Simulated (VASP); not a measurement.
# WSe2 (P-6m2) in VASP: G0W0 quasiparticle levels with PBE

Aim: the G0W0 quasiparticle levels of WSe2 with PBE.

All numbers are computed with VASP 6.6.1; they aren't measurements. Logs are shortened: lines on timing, memory, paths and dates and some standing lists are left out, and cuts for length are marked.

**1. The cell of the first run**

The structure is hexagonal, space group P-6m2 (No. 187). The conventional cell has a = 3.297 Å, b = 3.297 Å, c = 7.184 Å, α = 90.00°, β = 90.00°, γ = 120.00°. Within 3.3 Å of W (site symmetry -6m2) lie 6 Se at 2.53 Å and 6 W at 3.30 Å. Se (site symmetry 3m) has 3 W at 2.53 Å and 6 Se at 3.30 Å within 3.3 Å.

**2. G0W0 quasiparticle levels, PBE**

POSCAR reads:

```
WSe2
1.0
    3.2972127305      0.0000000000      0.0000000000
   -1.6486063653      2.8554699863      0.0000000000
    0.0000000000      0.0000000000      7.1842669523
W Se
1 2
Direct
    0.0000000000      0.0000000000      0.0000000000
    0.3333333333      0.6666666667      0.2319181144
    0.3333333333      0.6666666667      0.7680818856
```

INCAR.step1 reads:

```
SYSTEM = WSe2
PREC = Accurate
ENCUT = 500
EDIFF = 1E-8
ISMEAR = 0
SIGMA = 0.01
LREAL = .False.
LASPH = .True.
NELM = 80
ALGO = Normal
LWAVE = .True.
LCHARG = .False.
GGA = PE
```

INCAR.step2 reads:

```
SYSTEM = WSe2
PREC = Accurate
ENCUT = 500
EDIFF = 1E-8
ISMEAR = 0
SIGMA = 0.01
LREAL = .False.
LASPH = .True.
NELM = 1
ALGO = Exact
LWAVE = .True.
LCHARG = .False.
GGA = PE
NBANDS = 480
LOPTICS = .True.
ISTART = 1
```

INCAR.step3 reads:

```
SYSTEM = WSe2
PREC = Accurate
ENCUT = 500
EDIFF = 1E-8
ISMEAR = 0
SIGMA = 0.01
LREAL = .False.
LASPH = .True.
ALGO = EVGW0
LWAVE = .False.
LCHARG = .False.
GGA = PE
NELMGW = 1
NBANDS = 480
ENCUTGW = 200
NOMEGA = 48
PRECFOCK = Fast
ISTART = 1
NBANDSGW = 21
```

KPOINTS reads:

```
regular mesh
0
Gamma
  6 6 2
  0 0 0
```

Potentials or basis: VASP PAW PBE potentials, release 64 (W_sv_GW, Se_GW).

The run is started by

```
cat potpaw_PBE.64/W_sv_GW/POTCAR potpaw_PBE.64/Se_GW/POTCAR > POTCAR
cp INCAR.step1 INCAR
mpirun -np 1 vasp_std > vasp.out
cp INCAR.step2 INCAR
mpirun -np 1 vasp_std > vasp.out
cp INCAR.step3 INCAR
mpirun -np 1 vasp_std > vasp.out
```

OUTCAR:

```text
SYSTEM = WSe2
   PREC = Accurate
   ENCUT = 500
   EDIFF = 1E-8
   ISMEAR = 0
   LREAL = .False.
   LASPH = .True.
   GGA = PE
   NELMGW = 1
   ENCUTGW = 200
   PRECFOCK = Fast
   ISTART = 1

 ion  position               nearest neighbor table
   1  0.000  0.000  0.000-   2 2.53   3 2.53   2 2.53   3 2.53   2 2.53   3 2.53
   2  0.333  0.667  0.232-   1 2.53   1 2.53   1 2.53
   3  0.333  0.667  0.768-   1 2.53   1 2.53   1 2.53

  LATTYP: Found a hexagonal cell.
 ALAT       =     3.2972127305
 C/A-ratio  =     2.1788909420

  Lattice vectors:

 A1 = (   3.2972127305,   0.0000000000,   0.0000000000)
 A2 = (  -1.6486063653,   2.8554699863,   0.0000000000)
 A3 = (   0.0000000000,   0.0000000000,   7.1842669523)

Analysis of symmetry for initial positions (statically):
=====================================================================
 Subroutine PRICEL returns:
 Original cell was already a primitive cell.

 Routine SETGRP: Setting up the symmetry group for a
 hexagonal supercell.

 Subroutine GETGRP returns: Found 12 space group operations
 (whereof 12 operations were pure point group operations)
 out of a pool of 24 trial point group operations.

The static configuration has the point symmetry D_3h.

Analysis of symmetry for dynamics (positions and initial velocities):
=====================================================================
 Subroutine PRICEL returns:
 Original cell was already a primitive cell.

 Routine SETGRP: Setting up the symmetry group for a
 hexagonal supercell.

 Subroutine GETGRP returns: Found 12 space group operations
 (whereof 12 operations were pure point group operations)
 out of a pool of 24 trial point group operations.

The dynamic configuration has the point symmetry D_3h.

 Subroutine INISYM returns: Found 12 space group operations
 (whereof 12 operations are pure point group operations),
 and found     1 'primitive' translations

----------------------------------------------------------------------------------------

                                     Primitive cell

  volume of cell :      67.6405

  direct lattice vectors                    reciprocal lattice vectors
     3.297212731  0.000000000  0.000000000     0.303286467  0.175102523  0.000000000
    -1.648606365  2.855469986  0.000000000     0.000000000  0.350205047  0.000000000
     0.000000000  0.000000000  7.184266952     0.000000000  0.000000000  0.139193046

  length of vectors
     3.297212731  3.297212731  7.184266952     0.350205047  0.350205047  0.139193046

  position of ions in fractional coordinates (direct lattice)
     0.000000000  0.000000000  0.000000000
     0.333333333  0.666666667  0.231918114
     0.333333333  0.666666667  0.768081886

  ion indices of the primitive-cell ions
   primitive index   ion index
                 1           1
                 2           2
                 3           3

----------------------------------------------------------------------------------------

 KPOINTS: regular mesh

Automatic generation of k-mesh.
 Grid dimensions read from file:
 generate k-points for:    6    6    2

 Generating k-lattice:

  Cartesian coordinates                     Fractional coordinates (reciprocal lattice)
     0.050547745  0.029183754  0.000000000     0.166666667  0.000000000  0.000000000
     0.000000000  0.058367508  0.000000000     0.000000000  0.166666667  0.000000000
     0.000000000  0.000000000  0.069596523     0.000000000  0.000000000  0.500000000

  Length of vectors
     0.058367508  0.058367508  0.069596523

  Shift w.r.t. Gamma in fractional coordinates (k-lattice)
     0.000000000  0.000000000  0.000000000

 Subroutine IBZKPT returns following result:
 ===========================================

 Found     14 irreducible k-points:

 Following reciprocal coordinates:
            Coordinates               Weight
  0.000000  0.000000  0.000000      1.000000
  0.166667 -0.000000  0.000000      6.000000
  0.333333 -0.000000  0.000000      6.000000
  0.500000 -0.000000  0.000000      3.000000
  0.166667  0.166667  0.000000      6.000000
  0.333333  0.166667  0.000000     12.000000
  0.333333  0.333333  0.000000      2.000000
  0.000000  0.000000  0.500000      1.000000
  0.166667 -0.000000  0.500000      6.000000
  0.333333 -0.000000  0.500000      6.000000
  0.500000 -0.000000  0.500000      3.000000
  0.166667  0.166667  0.500000      6.000000
  0.333333  0.166667  0.500000     12.000000
  0.333333  0.333333  0.500000      2.000000
   k-points           NKPTS =     14   k-points in BZ     NKDIM =     72   number of bands    NBANDS=    480
   number of dos      NEDOS =    301   number of ions     NIONS =      3
   total plane-waves  NPLWV =  31104
   dimension x,y,z NGX =    24 NGY =   24 NGZ =   54
   dimension x,y,z NGXF=    48 NGYF=   48 NGZF=  108
   ions per type =               1   2
   NGX,Y,Z   is equivalent  to a cutoff of  12.10, 12.10, 12.50 a.u.
   NGXF,Y,Z  is equivalent  to a cutoff of  24.20, 24.20, 24.99 a.u.
 SYSTEM =  WSe2
   PREC   = accura    normal or accurate (medium, high low for compatibility)
   ISTART =      1    job   : 0-new  1-cont  2-samecut
   ICHARG =      0    charge: 1-file 2-atom 10-const
   ISPIN  =      1    spin polarized calculation?
   LNONCOLLINEAR =      F non collinear calculations
   LSORBIT =      F    spin-orbit coupling
   LASPH  =      T    aspherical Exc in radial PAW
   ENCUT  =  500.0 eV  36.75 Ry    6.06 a.u.   6.01  6.01 13.10*2*pi/ulx,y,z
   NELM   =     60;   NELMIN=  2; NELMDL=  0     # of ELM steps
   EDIFF  = 0.1E-07   stopping-criterion for ELM
   LREAL  =      F    real-space projection
   EDIFFG = 0.1E-06   stopping-criterion for IOM
   NSW    =      0    number of steps for IOM
   IBRION =     -1    ionic relax: 0-MD 1-quasi-New 2-CG
   NFREE  =      0    steps in history (QN), initial steepest desc. (CG)
   ISIF   =      0    stress and relaxation
   ISYM   =      3    0-nonsym 1-usesym 2-fastsym
   POTIM  = 0.5000    time-step for ionic-motion
   TEBEG  =    0.0;   TEEND  =   0.0 temperature during run
   PSTRESS=    0.0 pullay stress
   NELECT =      26.0000    total number of electrons
   NUPDOWN=      -1.0000    fix difference up-down
   EMIN   =  10.00;   EMAX   =-10.00  energy-range for DOS
   EFERMI =   0.00;   METHOD = LEGACY
   ISMEAR =     0;   SIGMA  =   0.01  broadening in eV -4-tet -1-fermi 0-gaus
   EFERMI_NEDOS =   21; number of points for ismear=-14 and -15
   IALGO  =     38    algorithm
   IMIX   =      4    mixing-type and parameters
     AMIX     =   0.40;   BMIX     =  1.00
     AMIX_MAG =   1.60;   BMIX_MAG =  1.00
  volume/ion in A,a.u.               =      22.55       152.15
  Fermi-wavevector in a.u.,A,eV,Ry     =   1.190320  2.249378 19.277563  1.416861
  Thomas-Fermi vector in A             =   2.326407
   LORBIT       =      0    0 simple, 1 ext, 2 COOP (PROOUT), +10 PAW based schemes
   GGA     = PE    functional components
   LHFCALC =     T    Hartree Fock is set to
   PRECFOCK=fast      Normal, Fast or Accurate (Low or Medium for compatibility)
   ENCUT4O =  -1.0   cutoff for four orbital integrals eV
   NKREDX  =     1    reduce k-point grid by
   NKREDY  =     1    reduce k-point grid by
   NKREDZ  =     1    reduce k-point grid by
   AEXX    =    1.0000 exact exchange contribution
   HFSCREEN=    0.0000 screening length (either q_TF or 0.3 A-1)
   HFSCREENC=   0.0000 screening length for correlation (either q_TF or 0.3 A-1)
   ENCUTFOCK=  -1.0 apply spherical cutoff to Coloumb kernel
   IVDW    =     0    specifies the selected vdW correction
   LEPSILON=     F    determine dielectric tensor
   LRPA    =     F    only Hartree local field effects (RPA)
   LRPAFORCE           =     F    calculate RPA forces
   ENCUTGW             = 200.0    cutoff for response function in eV
   ENCUTGWSOFT         = 160.0    soft cutoff for Coulomb kernel in GW response function in eV
   ENCUTLF             =  -1.0    cutoff for local field effects
   NELMGW              =     1    number of iterations in solving QP/BSE equation
   NELMHF              =     1    number of iterations in the inner HF iteration
   NKREDLFX            =     1    NKREDLFY  =   1   NKREDLFZ  =   1
 non-spin polarized calculation
 Gauss-broadening in eV      SIGMA  =   0.01
  energy-cutoff  :      500.00
  volume of cell :       67.64
 maximum number of plane-waves:      1746
  NGX = 14; NGY = 14; NGZ = 30
   NGX = 13   NGY = 13   NGZ = 27
 maximum number of plane-waves:       444

 QP shifts <psi_nk| G(iteration)W_0 |psi_nk>: iteration 1
 for sc-GW calculations column KS-energies equals QP-energies in previous step
 and V_xc(KS)=  KS-energies - (<T + V_ion + V_H > + <T+V_H+V_ion>^1  + <V_x>^1)

 k-point   1 :       0.0000    0.0000    0.0000
  band No.  KS-energies  QP-energies   sigma(KS)   V_xc(KS)     V^pw_x(r,r')   Z            occupation Imag(sigma)

      1     -68.8990     -69.5472     -23.7784     -22.6546     -38.6766       0.5768       2.0000       2.8572
      2     -33.1461     -34.3253     -23.1568     -21.4022     -31.8856       0.6720       2.0000       1.6436
      3     -33.0216     -34.1246     -23.1657     -21.5193     -31.7684       0.6699       2.0000       1.4218
      4     -33.0216     -34.1246     -23.1657     -21.5193     -31.7684       0.6699       2.0000       1.4218
      5      -9.7182     -10.7164     -14.0514     -12.6890     -20.4591       0.7326       2.0000       1.8660
      6      -8.3378      -9.3123     -14.3309     -12.9903     -20.1951       0.7269       2.0000       1.5929
[... 13 lines left out ...]
     20      13.4851      13.8435     -10.3598     -10.8029      -5.4226       0.8088       0.0000      -0.4479
     21      15.6701      15.9205     -10.6219     -10.9330      -5.2680       0.8050       0.0000      -0.5948

 k-point   2 :       0.1667   -0.0000    0.0000
  band No.  KS-energies  QP-energies   sigma(KS)   V_xc(KS)     V^pw_x(r,r')   Z            occupation Imag(sigma)

      1     -68.8965     -69.5456     -23.7787     -22.6565     -38.6744       0.5783       2.0000       2.8534
      2     -33.1347     -34.3151     -23.1691     -21.4138     -31.8859       0.6724       2.0000       1.6230
      3     -33.0795     -34.1902     -23.1282     -21.4682     -31.7900       0.6691       2.0000       1.4931
      4     -33.0351     -34.1403     -23.1586     -21.5083     -31.7752       0.6697       2.0000       1.4361
      5      -9.3156     -10.3049     -14.1474     -12.7938     -20.3890       0.7309       2.0000       1.7740
      6      -8.1427      -9.1092     -14.3870     -13.0619     -20.1884       0.7293       2.0000       1.5623
[... 13 lines left out ...]
     20      14.1174      14.3190     -10.3281     -10.5776      -5.2110       0.8081       0.0000      -0.5967
     21      14.8069      15.1157     -10.6154     -10.9991      -5.4098       0.8047       0.0000      -0.5648
[... 258 lines left out ...]
      5      -7.6926      -8.6222     -14.6743     -13.4022     -20.2652       0.7308       2.0000       1.4339
      6      -7.4826      -8.4110     -14.6035     -13.3344     -20.1976       0.7315       2.0000       1.4702
[... 13 lines left out ...]
     20      13.8108      14.1831     -11.8183     -12.2810      -6.4598       0.8047       0.0000      -0.6506
     21      14.3862      14.5907     -10.4844     -10.7386      -5.3063       0.8045       0.0000      -0.6256

 k-point  14 :       0.3333    0.3333    0.5000
  band No.  KS-energies  QP-energies   sigma(KS)   V_xc(KS)     V^pw_x(r,r')   Z            occupation Imag(sigma)

      1     -68.8879     -69.5381     -23.7800     -22.6643     -38.6671       0.5828       2.0000       2.8403
      2     -33.1925     -34.3157     -23.0446     -21.3720     -31.8006       0.6715       2.0000       1.6240
      3     -33.1683     -34.3013     -23.0916     -21.3941     -31.8614       0.6675       2.0000       1.6013
      4     -33.0961     -34.2830     -23.2115     -21.4539     -31.8811       0.6753       2.0000       1.5498
      5      -7.3711      -8.2886     -14.8010     -13.5487     -20.2616       0.7326       2.0000       1.3734
      6      -7.3134      -8.2278     -14.6864     -13.4371     -20.2234       0.7319       2.0000       1.4397
[... 13 lines left out ...]
     20      12.9589      12.8310      -7.5876      -7.4313      -3.1857       0.8187       0.0000      -0.4627
     21      15.0559      15.0547      -8.8749      -8.8735      -3.8937       0.8138       0.0000      -0.7004
```

It took 43 min on 1 thread of Intel Xeon Platinum 8559C (Emerald Rapids), shared host; peak memory 1.6 GiB.

What came out:

```
Band gap on the k mesh, mean-field level : 1.37 eV, indirect (least direct gap 1.55 eV)
Quasiparticle gap                        : 1.94 eV
Least direct quasiparticle gap           : 2.21 eV
```

Caveat: the k points lie up to 0.44 Å⁻¹ apart; screening cutoff and mesh are small and nothing is extrapolated, so the quasiparticle values aren't converged; spin-orbit coupling is left out, which moves the levels of the heavy elements.

A second look at the settings:

There is a warning in the output of the VASP run above:

```
Automatic setting of frequency mesh for GW failed. Frequency mesh
properly not suitable for determining QP energies. Consider
increasing number of kpoints.
```

The frequency grid, with NOMEGA = 48 and OMEGAMAX left to VASP, is too coarse for a Kohn–Sham gap of 1.37 eV. By default VASP stretches the grid to reach the deepest valence level, and W_sv_GW holds deep semicore states, so few points are left for the transitions near the gap. The warning speaks of k-points, but it appears when OMEGAMAX/NOMEGA is more than about half the Kohn–Sham gap, and a denser frequency grid ends it on the same k mesh.

So the calculation was run again with these lines in the INCAR, and nothing else changed:

```
NOMEGA = 96
OMEGAMAX = 30
```

The warning no longer appears. A third run, with NOMEGA = 192, tests whether that is enough.

|  | first run | second run | third run |
| --- | --- | --- | --- |
| quasiparticle gap (eV) | 1.94 | 1.76 | 1.75 |
| least direct quasiparticle gap (eV) | 2.21 | 2.04 | 2.05 |

The coarse grid made the gap 0.18 eV wider than the second run's. Refining further moves it by only 0.01 eV, so about 1.75 eV is the value to keep from these settings. The k mesh, the bands and the response cutoff are unchanged, so this says nothing about their convergence.

All runs used VASP 6.6.1, the later ones in a build with local bug fixes that don't change this comparison. The second took 64 min on one core of an Intel Xeon Platinum 8375C, on a shared host.
